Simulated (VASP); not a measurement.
# MgTe (Fm-3m) in VASP: a series of runs

The runs below take MgTe through G0W0 quasiparticle levels, with PBE.

Everything below comes from runs of VASP 6.6.1. Logs are shortened: lines on timing, memory, paths and dates and some standing lists are left out, and cuts for length are marked.

**1. Starting point**

Symmetry: Fm-3m, No. 225, cubic system. The conventional cell has a = 5.945 Å, b = 5.945 Å, c = 5.945 Å, α = 90.00°, β = 90.00°, γ = 90.00°. Te (site symmetry m-3m) has 6 Mg at 2.97 Å as nearest neighbours. Mg (site symmetry m-3m) has 6 Te at 2.97 Å as nearest neighbours.

The cell comes from a database or a generator and needn't be the stable form of this composition.

**2. G0W0 quasiparticle levels, PBE**

POSCAR reads:

```
MgTe
1.0
    0.0000000000      2.9723952200      2.9723952200
    2.9723952200      0.0000000000      2.9723952200
    2.9723952200      2.9723952200      0.0000000000
Te Mg
1 1
Direct
    0.5000000000      0.5000000000      0.5000000000
    0.0000000000      0.0000000000      0.0000000000
```

INCAR.step1 reads:

```
SYSTEM = MgTe
PREC     = Accurate       ! precision mode
ENCUT    = 450            ! plane-wave cutoff, eV
EDIFF    = 1E-8           ! SCF threshold, eV
ISMEAR   = 0              ! smearing method
SIGMA    = 0.01           ! smearing width, eV
LREAL    = .False.        ! projectors in reciprocal space
LASPH    = .True.         ! aspherical terms in the spheres
NELM     = 100            ! most SCF steps
ALGO     = Fast           ! electronic algorithm
LWAVE    = .True.         ! write WAVECAR
LCHARG   = .False.        ! write CHGCAR
GGA      = PE             ! functional
```

INCAR.step2 reads:

```
SYSTEM = MgTe
PREC     = Accurate       ! precision mode
ENCUT    = 450            ! plane-wave cutoff, eV
EDIFF    = 1E-8           ! SCF threshold, eV
ISMEAR   = 0              ! smearing method
SIGMA    = 0.01           ! smearing width, eV
LREAL    = .False.        ! projectors in reciprocal space
LASPH    = .True.         ! aspherical terms in the spheres
NELM     = 1              ! most SCF steps
ALGO     = Exact          ! electronic algorithm
LWAVE    = .True.         ! write WAVECAR
LCHARG   = .False.        ! write CHGCAR
GGA      = PE             ! functional
NBANDS   = 447            ! bands
LOPTICS  = .True.         ! frequency-dependent dielectric function
ISTART   = 1
```

INCAR.step3 reads:

```
SYSTEM = MgTe
PREC     = Accurate       ! precision mode
ENCUT    = 450            ! plane-wave cutoff, eV
EDIFF    = 1E-8           ! SCF threshold, eV
ISMEAR   = 0              ! smearing method
SIGMA    = 0.01           ! smearing width, eV
LREAL    = .False.        ! projectors in reciprocal space
LASPH    = .True.         ! aspherical terms in the spheres
ALGO     = EVGW0          ! electronic algorithm
LWAVE    = .False.        ! write WAVECAR
LCHARG   = .False.        ! write CHGCAR
GGA      = PE             ! functional
NELMGW   = 1            
NBANDS   = 447            ! bands
ENCUTGW  = 240            ! cutoff of the response function
NOMEGA   = 50             ! frequency points
PRECFOCK = Fast         
ISTART   = 1            
NBANDSGW = 12
```

KPOINTS reads:

```
Automatic mesh
0
Gamma
  4 4 4
  0 0 0
```

Potentials or basis: VASP PAW PBE potentials, release 64 (Te_GW, Mg_GW).

Command:

```bash
$ cat potpaw_PBE.64/Te_GW/POTCAR potpaw_PBE.64/Mg_GW/POTCAR > POTCAR
$ cp INCAR.step1 INCAR
$ mpirun -np 1 vasp_std > vasp.out
$ cp INCAR.step2 INCAR
$ mpirun -np 1 vasp_std > vasp.out
$ cp INCAR.step3 INCAR
$ mpirun -np 1 vasp_std > vasp.out
```

OUTCAR:

```text
SYSTEM = MgTe
   PREC = Accurate
   ENCUT = 450
   EDIFF = 1E-8
   ISMEAR = 0
   LREAL = .False.
   LASPH = .True.
   GGA = PE
   NELMGW = 1
   ENCUTGW = 240
   PRECFOCK = Fast
   ISTART = 1

 ion  position               nearest neighbor table
   1  0.500  0.500  0.500-   2 2.97   2 2.97   2 2.97   2 2.97   2 2.97   2 2.97
   2  0.000  0.000  0.000-   1 2.97   1 2.97   1 2.97   1 2.97   1 2.97   1 2.97

  LATTYP: Found a face centered cubic cell.
 ALAT       =     5.9447904400

  Lattice vectors:

 A1 = (   0.0000000000,   2.9723952200,   2.9723952200)
 A2 = (   2.9723952200,   0.0000000000,   2.9723952200)
 A3 = (   2.9723952200,   2.9723952200,   0.0000000000)

Analysis of symmetry for initial positions (statically):
=====================================================================
 Subroutine PRICEL returns:
 Original cell was already a primitive cell.

 Routine SETGRP: Setting up the symmetry group for a
 face centered cubic supercell.

 Subroutine GETGRP returns: Found 48 space group operations
 (whereof 48 operations were pure point group operations)
 out of a pool of 48 trial point group operations.

The static configuration has the point symmetry O_h .

Analysis of symmetry for dynamics (positions and initial velocities):
=====================================================================
 Subroutine PRICEL returns:
 Original cell was already a primitive cell.

 Routine SETGRP: Setting up the symmetry group for a
 face centered cubic supercell.

 Subroutine GETGRP returns: Found 48 space group operations
 (whereof 48 operations were pure point group operations)
 out of a pool of 48 trial point group operations.

The dynamic configuration has the point symmetry O_h .

 Subroutine INISYM returns: Found 48 space group operations
 (whereof 48 operations are pure point group operations),
 and found     1 'primitive' translations

----------------------------------------------------------------------------------------

                                     Primitive cell

  volume of cell :      52.5230

  direct lattice vectors                    reciprocal lattice vectors
     0.000000000  2.972395220  2.972395220    -0.168214508  0.168214508  0.168214508
     2.972395220  0.000000000  2.972395220     0.168214508 -0.168214508  0.168214508
     2.972395220  2.972395220  0.000000000     0.168214508  0.168214508 -0.168214508

  length of vectors
     4.203601633  4.203601633  4.203601633     0.291356075  0.291356075  0.291356075

  position of ions in fractional coordinates (direct lattice)
     0.500000000  0.500000000  0.500000000
     0.000000000  0.000000000  0.000000000

  ion indices of the primitive-cell ions
   primitive index   ion index
                 1           1
                 2           2

----------------------------------------------------------------------------------------

 KPOINTS: Automatic mesh

Automatic generation of k-mesh.
 Grid dimensions read from file:
 generate k-points for:    4    4    4

 Generating k-lattice:

  Cartesian coordinates                     Fractional coordinates (reciprocal lattice)
    -0.042053627  0.042053627  0.042053627     0.250000000  0.000000000  0.000000000
     0.042053627 -0.042053627  0.042053627     0.000000000  0.250000000  0.000000000
     0.042053627  0.042053627 -0.042053627     0.000000000  0.000000000  0.250000000

  Length of vectors
     0.072839019  0.072839019  0.072839019

  Shift w.r.t. Gamma in fractional coordinates (k-lattice)
     0.000000000  0.000000000  0.000000000

 Subroutine IBZKPT returns following result:
 ===========================================

 Found      8 irreducible k-points:

 Following reciprocal coordinates:
            Coordinates               Weight
  0.000000  0.000000  0.000000      1.000000
  0.250000  0.000000  0.000000      8.000000
  0.500000  0.000000  0.000000      4.000000
  0.250000  0.250000  0.000000      6.000000
  0.500000  0.250000  0.000000     24.000000
 -0.250000  0.250000  0.000000     12.000000
  0.500000  0.500000  0.000000      3.000000
 -0.250000  0.500000  0.250000      6.000000
   k-points           NKPTS =      8   k-points in BZ     NKDIM =     64   number of bands    NBANDS=    447
   number of dos      NEDOS =    301   number of ions     NIONS =      2
   total plane-waves  NPLWV =  27000
   dimension x,y,z NGX =    30 NGY =   30 NGZ =   30
   dimension x,y,z NGXF=    60 NGYF=   60 NGZF=   60
   ions per type =               1   1
   NGX,Y,Z   is equivalent  to a cutoff of  11.86, 11.86, 11.86 a.u.
   NGXF,Y,Z  is equivalent  to a cutoff of  23.73, 23.73, 23.73 a.u.
 SYSTEM =  MgTe
   PREC   = accura    normal or accurate (medium, high low for compatibility)
   ISTART =      1    job   : 0-new  1-cont  2-samecut
   ICHARG =      0    charge: 1-file 2-atom 10-const
   ISPIN  =      1    spin polarized calculation?
   LNONCOLLINEAR =      F non collinear calculations
   LSORBIT =      F    spin-orbit coupling
   LASPH  =      T    aspherical Exc in radial PAW
   ENCUT  =  450.0 eV  33.07 Ry    5.75 a.u.   7.27  7.27  7.27*2*pi/ulx,y,z
   NELM   =     60;   NELMIN=  2; NELMDL=  0     # of ELM steps
   EDIFF  = 0.1E-07   stopping-criterion for ELM
   LREAL  =      F    real-space projection
   EDIFFG = 0.1E-06   stopping-criterion for IOM
   NSW    =      0    number of steps for IOM
   IBRION =     -1    ionic relax: 0-MD 1-quasi-New 2-CG
   NFREE  =      0    steps in history (QN), initial steepest desc. (CG)
   ISIF   =      0    stress and relaxation
   ISYM   =      3    0-nonsym 1-usesym 2-fastsym
   POTIM  = 0.5000    time-step for ionic-motion
   TEBEG  =    0.0;   TEEND  =   0.0 temperature during run
   PSTRESS=    0.0 pullay stress
   NELECT =       8.0000    total number of electrons
   NUPDOWN=      -1.0000    fix difference up-down
   EMIN   =  10.00;   EMAX   =-10.00  energy-range for DOS
   EFERMI =   0.00;   METHOD = LEGACY
   ISMEAR =     0;   SIGMA  =   0.01  broadening in eV -4-tet -1-fermi 0-gaus
   EFERMI_NEDOS =   21; number of points for ismear=-14 and -15
   IALGO  =     38    algorithm
   IMIX   =      4    mixing-type and parameters
     AMIX     =   0.40;   BMIX     =  1.00
     AMIX_MAG =   1.60;   BMIX_MAG =  1.00
  volume/ion in A,a.u.               =      26.26       177.22
  Fermi-wavevector in a.u.,A,eV,Ry     =   0.874289  1.652166 10.400035  0.764381
  Thomas-Fermi vector in A             =   1.993799
   LORBIT       =      0    0 simple, 1 ext, 2 COOP (PROOUT), +10 PAW based schemes
   GGA     = PE    functional components
   LHFCALC =     T    Hartree Fock is set to
   PRECFOCK=fast      Normal, Fast or Accurate (Low or Medium for compatibility)
   ENCUT4O =  -1.0   cutoff for four orbital integrals eV
   NKREDX  =     1    reduce k-point grid by
   NKREDY  =     1    reduce k-point grid by
   NKREDZ  =     1    reduce k-point grid by
   AEXX    =    1.0000 exact exchange contribution
   HFSCREEN=    0.0000 screening length (either q_TF or 0.3 A-1)
   HFSCREENC=   0.0000 screening length for correlation (either q_TF or 0.3 A-1)
   ENCUTFOCK=  -1.0 apply spherical cutoff to Coloumb kernel
   IVDW    =     0    specifies the selected vdW correction
   LEPSILON=     F    determine dielectric tensor
   LRPA    =     F    only Hartree local field effects (RPA)
   LRPAFORCE           =     F    calculate RPA forces
   ENCUTGW             = 240.0    cutoff for response function in eV
   ENCUTGWSOFT         = 192.0    soft cutoff for Coulomb kernel in GW response function in eV
   ENCUTLF             =  -1.0    cutoff for local field effects
   NELMGW              =     1    number of iterations in solving QP/BSE equation
   NELMHF              =     1    number of iterations in the inner HF iteration
   NKREDLFX            =     1    NKREDLFY  =   1   NKREDLFZ  =   1
 non-spin polarized calculation
 Gauss-broadening in eV      SIGMA  =   0.01
  energy-cutoff  :      450.00
  volume of cell :       52.52
 maximum number of plane-waves:      1158
 NGX is ok and might be reduce to    30
  NGX = 16; NGY = 16; NGZ = 16
   NGX = 15   NGY = 15   NGZ = 15
 maximum number of plane-waves:       459

 QP shifts <psi_nk| G(iteration)W_0 |psi_nk>: iteration 1
 for sc-GW calculations column KS-energies equals QP-energies in previous step
 and V_xc(KS)=  KS-energies - (<T + V_ion + V_H > + <T+V_H+V_ion>^1  + <V_x>^1)

 k-point   1 :       0.0000    0.0000    0.0000
  band No.  KS-energies  QP-energies   sigma(KS)   V_xc(KS)     V^pw_x(r,r')   Z            occupation Imag(sigma)

      1      -6.8181      -7.6380     -11.7796     -10.5694     -17.1839       0.6774       2.0000       0.8500
      2       4.6025       3.7496     -11.8063     -10.6825     -12.7040       0.7589       2.0000      -0.1901
      3       4.6025       3.7496     -11.8063     -10.6825     -12.7040       0.7589       2.0000      -0.1901
      4       4.6025       3.7496     -11.8063     -10.6825     -12.7040       0.7589       2.0000      -0.1901
      5       6.7716       7.0780      -8.5158      -8.9148      -4.5612       0.7679       0.0000      -0.1873
      6      10.6027      10.6186      -8.0289      -8.0497      -3.5654       0.7601       0.0000      -0.2040
      7      10.6027      10.6186      -8.0289      -8.0497      -3.5654       0.7601       0.0000      -0.2040
      8      10.6027      10.6186      -8.0289      -8.0497      -3.5654       0.7601       0.0000      -0.2040
      9      12.8720      12.9509      -8.7016      -8.8077      -3.7294       0.7430       0.0000      -0.2964
     10      12.8720      12.9509      -8.7016      -8.8077      -3.7294       0.7430       0.0000      -0.2964
     11      12.8979      12.9885      -8.0254      -8.1501      -2.3696       0.7269       0.0000      -0.4191
     12      12.8979      12.9885      -8.0254      -8.1501      -2.3696       0.7269       0.0000      -0.4191

 k-point   2 :       0.2500    0.0000    0.0000
  band No.  KS-energies  QP-energies   sigma(KS)   V_xc(KS)     V^pw_x(r,r')   Z            occupation Imag(sigma)
[... 97 lines left out ...]
      1      -5.2895      -6.0158     -12.4683     -11.4130     -17.2369       0.6882       2.0000       0.5421
      2       1.3593       0.4536     -10.5708      -9.3267     -12.5081       0.7280       2.0000      -0.0929
      3       1.3593       0.4536     -10.5708      -9.3267     -12.5081       0.7280       2.0000      -0.0929
      4       1.8359       1.0709     -10.2499      -9.2132     -11.8065       0.7378       2.0000      -0.1011
      5       7.8318       7.8940      -9.2084      -9.2903      -5.3207       0.7590       0.0000      -0.2227
      6       9.8517       9.9944      -8.0858      -8.2765      -3.4447       0.7478       0.0000      -0.2204
      7      11.0131      10.9939      -8.3390      -8.3137      -3.6741       0.7570       0.0000      -0.2380
      8      11.0131      10.9939      -8.3390      -8.3137      -3.6741       0.7570       0.0000      -0.2380
      9      15.4797      15.5872      -8.7618      -8.9103      -2.7480       0.7241       0.0000      -0.6222
     10      15.4797      15.5872      -8.7618      -8.9103      -2.7480       0.7241       0.0000      -0.6222
     11      17.4091      17.6052      -8.8171      -9.0817      -2.8988       0.7410       0.0000      -0.6560
     12      18.8780      18.9013      -9.3634      -9.3947      -3.2908       0.7433       0.0000      -0.7103
```

Wall time 3.9 min (1 thread of Intel Xeon 6975P-C (Granite Rapids), shared host); peak memory 1 GiB.

What came out:

| Quantity | Value |
| --- | --- |
| Band gap on the k mesh, mean-field level | 0.39 eV, indirect (least direct gap 2.17 eV) |
| Quasiparticle gap | 1.37 eV |
| Least direct quasiparticle gap | 3.24 eV |

Caveat: the k mesh is coarse (spacing up to 0.46 Å⁻¹), so the values aren't converged; screening cutoff and mesh are small and nothing is extrapolated, so the quasiparticle values aren't converged; spin-orbit coupling is left out, which moves the levels of the heavy elements. A k mesh can miss the band edges.

[end of part 1 of 2]

A closer look at the VASP input:

There is a warning in the output of one of the VASP runs behind these results (MgTe, GW on PBE, 4×4×4 mesh):

```
Automatic setting of frequency mesh for GW failed. Frequency mesh
properly not suitable for determining QP energies. Consider
increasing number of kpoints.
```

The frequency grid, with NOMEGA = 50 and OMEGAMAX left to VASP, is too coarse for a Kohn–Sham gap of 0.39 eV. The warning speaks of k-points, but it appears when OMEGAMAX/NOMEGA is more than about half the Kohn–Sham gap, and a denser frequency grid ends it on the same k mesh.

So the calculation was run again with these lines in the INCAR, all else as before:

```
NOMEGA = 176
OMEGAMAX = 30
```

The warning no longer appears. A third run, with NOMEGA = 272, tests whether that is enough.

|  | first run | second run | third run |
| --- | --- | --- | --- |
| quasiparticle gap (eV) | 1.37 | 1.33 | 1.32 |
| least direct quasiparticle gap (eV) | 3.24 | 3.20 | 3.19 |

Here the coarse grid did little harm: the three values of the gap lie within 0.05 eV, and those of the direct gap within 0.05 eV. That could only be known by checking. The k mesh, the bands and the response cutoff are unchanged, so this says nothing about their convergence.

All runs used VASP 6.6.1, the later ones in a build with local bug fixes that don't change this comparison. The second took 6.2 min on one core of an Intel Xeon 6975P-C, on a shared host.
